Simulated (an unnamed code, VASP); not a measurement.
# TiO2 in two plane-wave programs, part 2 of 3

Wanted: the spread between two codes on one cell, functional and k mesh. The cell is taken from a series of runs on this material, whose earlier steps may have relaxed, scaled, displaced or heated it; both programs get it as it stands.

VASP 6.6.1 and the unnamed code.

So far: Set-up; VASP: zone-centre phonons, PBE, pair 1.

**3. The unnamed code: zone-centre phonons, PBE, pair 1**

Level of this step: the unnamed code beside VASP: Kohn-Sham DFT, plane waves, PBE (unnamed code).

The unnamed code runs on its PAW soft_1 files.

The same cell, functional and mesh now go to the unnamed code, which takes its cutoff from its data sets.

File input.yaml:

```yaml
crystal:
  lattice:
    - [2.9104668653, 0.0, 0.0]
    - [-1.4552334326, 2.5205382422, 0.0]
    - [0.0, 0.0, 28.7]
  atoms:
    - { symbol: Ti, position: [0.3333333333, 0.6666666667, 0.3484320557] }
    - { symbol: O, position: [0.6666666667, 0.3333333333, 0.3875563117] }
    - { symbol: O, position: [0.6666666667, 0.3333333333, 0.3093077998] }
  periodic: [true, true, false]
kpoints:
  mp_grid: { grid: [12, 12, 1] }
hamiltonian:
  xc: pbe
  pseudopotentials: { kind: paw, paw: { folder: soft_1 } }
scf:
  occupations: { method: fixed }
output:
  eigenvalues: true
phonons:
  method: dfpt
```

Run with:

```console
$ dft run input.yaml --threads 4 --pin off --max-ram 16384MiB --backend cpu --events-out ev --progress --plain --runs-dir out
```

Numbers of over 12 decimals in the logs are rounded to 6 here.

What it wrote:

```text
Warning: crystal.symmetry: narrowed to the stabiliser of the run's FFT grids — unitary ops 12 → 6. A phonons.method: dfpt run fills in the rows of the dynamical matrix that it does not solve by its symmetry operations, which is exact only for operations that map its FFT grids onto themselves: filled in by any other, the frequencies could depend on the order in which like atoms are typed, or, by more than the grids' own error, on where the crystal sits among the grids' points. Excluded: 6 operations. The run can therefore solve more perturbations, solve them on more k-points, or both, and cost more. [rest of the remark cut]
Engine: dft, aarch64-unknown-linux-gnu
Pseudopotentials: kind: paw
Pseudopotential: Ti, paw, valence charge 12, recommended cutoff 420 eV (normal), soft_1/Ti.paw
Pseudopotential: O, paw, valence charge 6, recommended cutoff 420 eV (normal), soft_1/O.paw
Functional definition: PBE
  parameter kappa = 0.804
  parameter beta = 0.066725
  exchange = pbe_x(kappa = kappa, mu = beta*pi^2/3)
  correlation = pbe_c(beta = beta)
Crystal: 3 atoms, lattice volume = 210.542 Å³
Basis set: ecut = 420 eV, 4091 PW (Γ), exchange–correlation on 40×40×384 points (8 copies of the dense FFT grid, shifted against one another)
Bands: 16, of which v1, the nominal top of the filled ones, is band 12 counted from 1 (11 counted from 0)
Symmetry: 12 space group operations
k-points: 43 of 144 (irreducible under 2 space group operations, time reversal used)
Non-local potential: Ti, projectors of the file, l = 0: 3, l = 1: 2, l = 2: 3, l = 3: 1
Non-local potential: O, projectors of the file, l = 0: 2, l = 1: 2, l = 2: 1
PAW form: soft (Blöchl's): semilocal exchange-correlation on the pseudo side does not see the compensation charge
PAW one-centre angular grid: Ti, 590 points (default); XC on 64 Gauss nodes
PAW one-centre angular grid: O, 110 points (default); XC on 64 Gauss nodes
Initial density: superposition of atomic densities (neutral atoms: chi_scale 0, normalization atom)
Initial wavefunctions: pseudopotential atomic-orbital guess
Functional: x = pbe(κ = 0.804, μ = 0.219515), c = pbe(β = 0.066725)
SCF iter   1: F=—  HF=-3641.208111 eV  |F-HF|=—  |Δ(HF+E_count)|=         —  Δρ=9.14e-2  dr2=2.00e1  ethr=3.10e-3  ⟨swp⟩=7.0  Hψ=4238  notcnv=0  defer=36
preconditioner: auto → none  [insulator: Δε(μ)=4.608 eV  Ē_g=12.596 eV  n_scr=16 (ndim 8)  ℏωp=10.2 eV  f_vac=0.796  ε∞_Penn≈1.7]
SCF iter   2: F=—  HF=-3653.397253 eV  |F-HF|=—  |Δ(HF+E_count)|=    1.22e1  Δρ=2.85e-1  dr2=2.21e2  ethr=3.10e-3  ⟨swp⟩=6.7  Hψ=3253  notcnv=0  defer=68  recentre
SCF iter   3: F=—  HF=-3638.614144 eV  |F-HF|=—  |Δ(HF+E_count)|=    1.48e1  Δρ=5.66e-2  dr2=8.59e0  ethr=3.10e-3  ⟨swp⟩=5.5  Hψ=2805  notcnv=0  defer=53
SCF iter   4: F=—  HF=-3637.179553 eV  |F-HF|=—  |Δ(HF+E_count)|=    1.43e0  Δρ=2.18e-2  dr2=1.24e0  ethr=3.10e-3  ⟨swp⟩=3.5  Hψ=1922  notcnv=0  defer=41
SCF iter   5: F=—  HF=-3637.124735 eV  |F-HF|=—  |Δ(HF+E_count)|=   5.48e-2  Δρ=1.99e-2  dr2=1.06e0  ethr=3.10e-3  ⟨swp⟩=3.6  Hψ=1777  notcnv=0  defer=54
SCF iter   6: F=—  HF=-3637.037343 eV  |F-HF|=—  |Δ(HF+E_count)|=   8.74e-2  Δρ=1.41e-2  dr2=5.66e-1  ethr=3.10e-3  ⟨swp⟩=2.9  Hψ=1313  notcnv=0  defer=64
SCF iter   7: F=—  HF=-3636.976094 eV  |F-HF|=—  |Δ(HF+E_count)|=   6.12e-2  Δρ=8.45e-3  dr2=2.04e-1  ethr=2.36e-3  ⟨swp⟩=2.2  Hψ=973  notcnv=0  defer=37
SCF iter   8: F=—  HF=-3636.957135 eV  |F-HF|=—  |Δ(HF+E_count)|=   1.90e-2  Δρ=1.13e-3  dr2=3.40e-3  ethr=8.50e-4  ⟨swp⟩=2.4  Hψ=1262  notcnv=0  defer=43
SCF iter   9: F=—  HF=-3636.957914 eV  |F-HF|=—  |Δ(HF+E_count)|=   7.79e-4  Δρ=1.30e-3  dr2=5.30e-3  ethr=1.42e-5  ⟨swp⟩=4.1  Hψ=1515  notcnv=0  defer=86
SCF iter  10: F=—  HF=-3636.957289 eV  |F-HF|=—  |Δ(HF+E_count)|=   6.25e-4  Δρ=6.43e-4  dr2=6.72e-4  ethr=1.42e-5  ⟨swp⟩=2.3  Hψ=1002  notcnv=0  defer=86
SCF iter  11: F=—  HF=-3636.957112 eV  |F-HF|=—  |Δ(HF+E_count)|=   1.77e-4  Δρ=1.72e-4  dr2=6.14e-5  ethr=2.80e-6  ⟨swp⟩=3.6  Hψ=1469  notcnv=0  defer=83
SCF iter  12: F=—  HF=-3636.957098 eV  |F-HF|=—  |Δ(HF+E_count)|=   1.47e-5  Δρ=1.17e-5  dr2=3.75e-7  ethr=2.56e-7  ⟨swp⟩=3.3  Hψ=1448  notcnv=0  defer=84
SCF iter  13: F=—  HF=-3636.957175 eV  |F-HF|=—  |Δ(HF+E_count)|=   7.71e-5  Δρ=1.57e-6  dr2=3.61e-9  ethr=1.56e-9  ⟨swp⟩=4.0  Hψ=1516  notcnv=0  defer=73
SCF iter  14: F=—  HF=-3636.957175 eV  |F-HF|=—  |Δ(HF+E_count)|=   7.79e-9  Δρ=8.48e-7  dr2=1.44e-9  ethr=1.50e-11  ⟨swp⟩=3.4  Hψ=1513  notcnv=0  defer=73
SCF iter  15: F=—  HF=-3636.957175 eV  |F-HF|=—  |Δ(HF+E_count)|=  3.54e-10  Δρ=3.02e-7  dr2=1.88e-10  ethr=5.99e-12  ⟨swp⟩=3.7  Hψ=1526  notcnv=0  defer=72
SCF iter  16: F=-3636.957175 eV  HF=-3636.957175 eV  |F-HF|=2.59e-11  |Δ(HF+E_count)|=  5.91e-12  Δρ=6.15e-8  dr2=3.73e-12  ethr=1.00e-12  ⟨swp⟩=16.0  Hψ=6071  notcnv=0
SCF 1 converged in 16 iterations: F = -3636.957175 eV  dr2 = 3.73e-12
  greatest PAW one-centre occupation: 0.999 electrons in one spin orbital (limit 2), on the Ti atom at site 0 (counted from 0), in its partial waves of l = 0
DFPT response loops at Γ: preconditioner auto → none (the input reference at scf.mixing.eps_inf says where Resta's filter doesn't serve); β = 0.50; Broyden in place of MSR1
SCF converged after 16 iterations
Free energy (F): -3636.957175 eV
Harris-Foulkes:  -3636.957175 eV  (|F-HF|=2.59e-11)
Internal energy: -3636.957175 eV  (E = F + TS)
E sigma→0 (E₀):  -3636.957175 eV
Fermi energy:    -8.461278 eV
--- Per-component energies (eV) ---
  E_band       = -612.031744
  E_kinetic    = 613.791878
  E_local      = -45036.719827  (includes V_loc(G=0)·N_el)
  E_nonlocal   = 162.176239
  E_hartree    = 22116.348227
  E_xc         = -259.458732
  E_vxc        = -328.255105  (∫ρ·V_xc dr)
  E_paw        = -1364.428016  (= ΣΔE_a)
  E_vpaw       = -255.722825  (= ΣTr[D̂ρ^β])
  E_aug_tail   = 0.001433  (compensation charges beyond the density's cutoff)
  E_ewald      = 20131.331624
  E_smearing   = -0.000000  (= −TS)
  E_closure    = 0.000000  (closes the sum)
  Σ components = -3636.957175   (vs F -3636.957175, Δ=0.00e0)
--- Band table (eV; the first three rows and the last of 43) ---
  k-point 0: bands = [... 8 lower, -11.4253, -10.0871, -10.0871, -8.6711, -5.3999, -4.4114, -4.4114, -4.3281]
  k-point 1: bands = [... 8 lower, -11.3426, -10.2445, -10.1888, -8.5929, -5.6240, -4.4704, -4.3628, -4.2903]
  k-point 2: bands = [... 8 lower, -11.1138, -10.6007, -10.4466, -8.4948, -6.1374, -4.5088, -4.4523, -4.1358]
  k-point 42: bands = [... 8 lower, -11.4968, -10.7528, -10.4705, -8.6639, -7.3123, -5.1154, -4.0211, -3.9832]
--- Phonons (Γ-DFPT): 6 representative perturbations + reference, on 43 of 144 k-points (Σ response iterations 34) ---
  ASR residual: 9.216e-5 → 0.000e0 eV/Å²; symmetrization residual: 1.294e-5 eV/Å²
  The last average, over the group as it would stand without the narrowing to the FFT grids, took up to 9.972e-7 eV/Å² of the zone centre's force constants
  ASR residual per site (eV/Å²): 4.74e-5 4.65e-5 9.22e-5
  Γ frequencies (cm⁻¹): -319.00 -319.00 0.00 0.00 0.00 389.23 389.23 585.28 715.28
  non-analytic LO–TO correction: not included (Born effective charges unavailable; polar crystals: no LO–TO splitting at Γ)
```

Wall time 52 s (4 threads of Arm Neoverse N1, shared host); peak memory 0.85 GiB.

**4. Comparison**

Known differences besides the potentials themselves: fixed occupations in the unnamed code, narrow Gaussian smearing in VASP; the unnamed code cuts the interaction across the vacuum, VASP repeats the sheet with a dipole correction (LDIPOL); the cutoff is 420 eV in the unnamed code and 600 eV in VASP. Total energies have different zeros and are not compared.

The two programs side by side:

| quantity | unnamed code | VASP | difference |
| --- | --- | --- | --- |
| frequency 3 of the sorted lists (cm⁻¹) | 0.0 | -317.7 | +317.7 |

That frequency is where the two lists differ most. Here are all the zone-centre modes by rising frequency (cm⁻¹; imaginary ones negative). Three are rigid translations and should lie at zero:

| program | modes |
| --- | --- |
| unnamed code | -319.0, -319.0, 0.0, 0.0, 0.0, 389.2, 389.2, 585.3, 715.3 |
| VASP | -396.1, -317.7, -317.7, -0.2, -0.2, 394.6, 394.6, 633.0, 716.2 |

Not compared: the zone-centre modes one by one (VASP has an acoustic mode far from zero). Where the cell holds vacuum, a pressure given here is an average over it and none of the material.

**5. The unnamed code: zone-centre phonons, PBE, pair 2**

Second derivatives magnify differences that forces hide, and they need a tight electronic threshold.

The cell is taken from a series of runs on this material, whose earlier steps may have relaxed, scaled, displaced or heated it; both programs get it as it stands.

input.yaml, the sections that differ from step 3:

```yaml
crystal:
  lattice:
    - [2.9392833689, 0.0, 0.0]
    - [-1.4696416844, 2.495582418, 0.0]
    - [0.0, 0.0, 28.7]
  atoms:
    - { symbol: Ti, position: [0.3335720054, 0.6671440108, 0.3484320557] }
    - { symbol: O, position: [0.6665473306, 0.3330946612, 0.3875579793] }
    - { symbol: O, position: [0.6665473306, 0.3330946612, 0.3093061321] }
  periodic: [true, true, false]
# kpoints, hamiltonian, scf, output, phonons: as in step 3
```

What it wrote:

```text
[...]
Crystal: 3 atoms, lattice volume = 210.521 Å³
Basis set: ecut = 420 eV, 4083 PW (Γ), exchange–correlation on 40×40×384 points (8 copies of the dense FFT grid, shifted against one another)
Bands: 16, of which v1, the nominal top of the filled ones, is band 12 counted from 1 (11 counted from 0)
Symmetry: 4 space group operations
[...]
k-point 2: bands = [... 8 lower, -11.1817, -10.5978, -10.4733, -8.4899, -6.1372, -4.5010, -4.4744, -4.0858]
  k-point 42: bands = [... 8 lower, -11.4921, -10.7665, -10.4200, -8.6852, -7.2946, -5.1688, -4.0058, -3.9662]
[...]
ASR residual: 7.184e-5 → 0.000e0 eV/Å²; symmetrization residual: 5.604e-6 eV/Å²
[...]
ASR residual per site (eV/Å²): 3.98e-5 7.18e-5 5.04e-5
  Γ frequencies (cm⁻¹): -321.50 -316.29 0.00 0.00 0.00 386.44 391.92 585.80 715.39
[...]
[key lines of the parts left out:]
SCF converged after 17 iterations
Free energy (F): -3636.953240 eV
Fermi energy:    -8.455882 eV
```

The job ended after 75 s (4 threads of Arm Neoverse N1, shared host; peak memory 0.85 GiB).

**6. VASP: zone-centre phonons, PBE, pair 2**

The same cell, functional and mesh now go to VASP, with its own data sets.

File INCAR:

```
SYSTEM = TiO2
PREC = Accurate
ENCUT = 600
EDIFF = 1E-08
NELM = 120
ISMEAR = 0
SIGMA = 0.01
LREAL = .FALSE.
ALGO = Normal
GGA = PE
NBANDS = 18
LASPH = .TRUE.
LORBIT = 11
LWAVE = .FALSE.
LCHARG = .FALSE.
ISIF = 2
LDIPOL = .TRUE.
IDIPOL = 3
DIPOL = 0.5 0.5 0.348
LVHAR = .TRUE.
IBRION = 8
GGA_COMPAT = .FALSE.
EFERMI = MIDGAP
NELMDL = -8
KPAR = 2
```

File POSCAR:

```
TiO2
1.0
    2.9392833689      0.0000000000      0.0000000000
   -1.4696416844      2.4955824180      0.0000000000
    0.0000000000      0.0000000000     28.7000000000
Ti O
1 2
Direct
    0.3335720054      0.6671440108      0.3484320557
    0.6665473306      0.3330946612      0.3875579793
    0.6665473306      0.3330946612      0.3093061321
```

File KPOINTS:

```
Automatic mesh
0
Gamma
12 12 1
0 0 0
```

The projector-augmented-wave data sets are Ti_sv and O (PBE family, release 64).

Run with:

```console
$ mpirun -np 2 vasp_std
```

What it wrote:

```text
[... set-up lines as in an earlier step ...]
 entering main loop
       N       E                     dE             d eps       ncg     rms          rms(c)
DAV:   1     0.239590970908E+03    0.23959E+03   -0.12361E+04  1892   0.118E+03
DAV:   2     0.513036611411E+01   -0.23446E+03   -0.22616E+03  2108   0.304E+02
DAV:   3    -0.319919153497E+02   -0.37122E+02   -0.36877E+02  2366   0.124E+02
DAV:   4    -0.334281491796E+02   -0.14362E+01   -0.14341E+01  2196   0.239E+01
[...]
DAV:  29    -0.251318545839E+02   -0.64802E-07   -0.24294E-09  1144   0.525E-04    0.427E-05
DAV:  30    -0.251318546038E+02   -0.19922E-07   -0.10053E-10   994   0.170E-04    0.132E-05
DAV:  31    -0.251318546122E+02   -0.84378E-08    0.96985E-11   976   0.756E-05
   1 F= -.25131855E+02 E0= -.25131855E+02  d E =0.000000E+00
 Linear response reoptimize wavefunctions to high precision
DAV:   1    -0.251318546163E+02   -0.40268E-08    0.15708E-10  1022   0.374E-05
DAV:   2    -0.251318546163E+02   -0.25466E-10    0.18518E-10   992   0.167E-05
 Linear response DOF=           6
 Linear response progress:
[...]
RMM:  16    -0.357765842827E+00    0.20613E-07   -0.10735E-07  4001   0.164E-04    0.342E-06
RMM:  17    -0.357765828737E+00    0.14090E-07    0.60886E-08  3954   0.942E-05    0.485E-06
RMM:  18    -0.357765829396E+00   -0.65917E-09   -0.10723E-08  3705   0.601E-05    0.572E-06
 first order change of Fermi-energy   0.28111E+00
 force on displaced ion       2 direction 2 :   0.000   0.224  -0.430
 Linear response progress:
  Degree of freedom:   6/  6
       N       E                     dE             d eps       ncg     rms          rms(c)
RMM:   1    -0.447550409277E+00   -0.44755E+00   -0.39374E-02  3428   0.496E+00
RMM:   2    -0.396785805075E+00    0.50765E-01   -0.23695E-02  2991   0.112E+00    0.435E-01
RMM:   3    -0.399254620030E+00   -0.24688E-02   -0.15511E-02  2901   0.734E-01    0.482E-01
RMM:   4    -0.395494358851E+00    0.37603E-02   -0.51055E-03  2944   0.456E-01    0.119E-01
[...]
RMM:  23    -0.396661243321E+00   -0.12407E-07    0.83801E-08  3686   0.212E-05    0.547E-07
RMM:  24    -0.396661280170E+00   -0.36850E-07    0.50498E-08  3428   0.143E-05    0.725E-07
RMM:  25    -0.396661289661E+00   -0.94907E-08    0.36075E-08  3592   0.822E-06    0.777E-07
 first order change of Fermi-energy  -0.20562E+01
 force on displaced ion       2 direction 3 :  -0.000  -0.446 -12.181
 Linear response finished
```

Parts of OUTCAR (step 6):

```text
  Total       -1.3412994     -0.5332932      0.0668341     -0.0000000      0.0000000      0.0000000
  in kB      -10.2080089     -4.0586475      0.5086437     -0.0000000      0.0000000      0.0000000
  external PRESSURE =      -4.5860042 kB  Pullay stress =       0.0000000 kB

 POSITION                                       TOTAL-FORCE (eV/Angst)
 -----------------------------------------------------------------------------------
      0.00000      1.66491     10.00000        -0.000000     -0.008787      0.000000
      1.46964      0.83127     11.12291         0.000000      0.004393      0.065892
      1.46964      0.83127      8.87709         0.000000      0.004393     -0.065892
 -----------------------------------------------------------------------------------
    total drift:                                0.000000     -0.000113      0.000053

[... 2 further parts left out ...]
```

**7. Differences**

Both answers:

| quantity | unnamed code | VASP | difference |
| --- | --- | --- | --- |
| frequency 3 of the sorted lists (cm⁻¹) | 0.0 | -315.0 | +315.0 |

That frequency is where the two lists differ most. Here are all the zone-centre modes by rising frequency (cm⁻¹; imaginary ones negative). Three are rigid translations and should lie at zero:

| program | modes |
| --- | --- |
| unnamed code | -321.5, -316.3, 0.0, 0.0, 0.0, 386.4, 391.9, 585.8, 715.4 |
| VASP | -396.6, -319.0, -315.0, -0.1, 0.0, 391.5, 397.5, 633.6, 716.3 |

Not compared: the zone-centre modes one by one (VASP has an acoustic mode far from zero). Where the cell holds vacuum, a pressure given here is an average over it and none of the material.

**Rerun: the dipole correction in a response run**

The input of VASP's phonon run in step 6 combines linear response (IBRION = 8) with the dipole correction (LDIPOL). VASP doesn't warn of that, but in this version the combination can spoil the modes that move atoms along the normal. The modes show it: a free slab can be moved in any direction at no cost, so three of them must be zero, yet only two lie within 10 cm⁻¹ of zero.

The rerun leaves the dipole correction out. Changes to INCAR:

```diff
-LDIPOL = .TRUE.
-IDIPOL = 3
-DIPOL = 0.5 0.5 0.348
-LVHAR = .TRUE.
-KPAR = 2
+KPAR = 8
```

KPAR shares the k points among the ranks. Before and after:

| run | LDIPOL |
| --- | --- |
| first run | on |
| rerun | off |
| finite displacements | on |

The modes in cm⁻¹, with imaginary ones negative and each column sorted, so that a row need not be the same vibration throughout:

| no. | first run | rerun | finite displacements | unnamed code, unchanged |
| --- | --- | --- | --- | --- |
| 1 | -396.6 | -320.4 | -319.4 | -321.5 |
| 2 | -319.0 | -314.9 | -314.5 | -316.3 |
| 3 | -315.0 | -0.1 | -0.1 | 0.0 |
| 4 | -0.1 | -0.1 | -0.1 | 0.0 |
| 5 | 0.0 | 0.0 | 0.0 | 0.0 |
| 6 | 391.5 | 391.4 | 392.0 | 386.4 |
| 7 | 397.5 | 397.5 | 397.9 | 391.9 |
| 8 | 633.6 | 584.2 | 587.0 | 585.8 |
| 9 | 716.3 | 715.6 | 715.7 | 715.4 |

Finite displacements (IBRION = 6) are an independent check, and do work with the dipole correction. Row by row, the rerun and that check differ by at most 2.9 cm⁻¹. Differences are taken before rounding. The first run was on 2 MPI ranks of AMD EPYC 9R45 (Zen 5), shared host. The new runs used another build of VASP 6.6.1, on 8 MPI ranks of AMD EPYC (Zen 4) in a virtual machine, shared host.

Other runs of this study shared this setting, and were rerun too (modes are numbered from the lowest):

| run | quantity | first | rerun |
| --- | --- | --- | --- |
| PBE phonon run, first cell vector 2.910 Å | mode 1 (cm⁻¹) | -396.1 | -317.7 |
|  | mode 3 (cm⁻¹) | -317.7 | -0.2 |
| PBE phonon run, first cell vector 2.882 Å | mode 1 (cm⁻¹) | -396.6 | -319.8 |
|  | mode 3 (cm⁻¹) | -313.8 | -0.2 |

Row by row, the first run and the rerun differ most at no. 1 (-396.6 against -320.4 cm⁻¹), no. 3 (-315.0 against -0.1 cm⁻¹) and no. 8 (633.6 against 584.2 cm⁻¹). Row by row, the rerun and the unnamed code differ by at most 5.6 cm⁻¹. The new values replace the first ones. The other numbers above are still those of the first settings.

(Continued in part 3 of 3.)

[Lines on the potential files, build, host, timing and source positions are cut from VASP's logs without a mark.]

[Logs are printed without paths, hosts, clocks, repeated set-up lines and the standing remarks that a program may print on its own settings, such as how far it seeks lower states.]

[Hosts, paths, dates, database ids (printed as entryN), source tags and the programs' standing remarks are cut or masked in the printed files.]

[VASP runs that did not converge can be left out without a line of their own.]
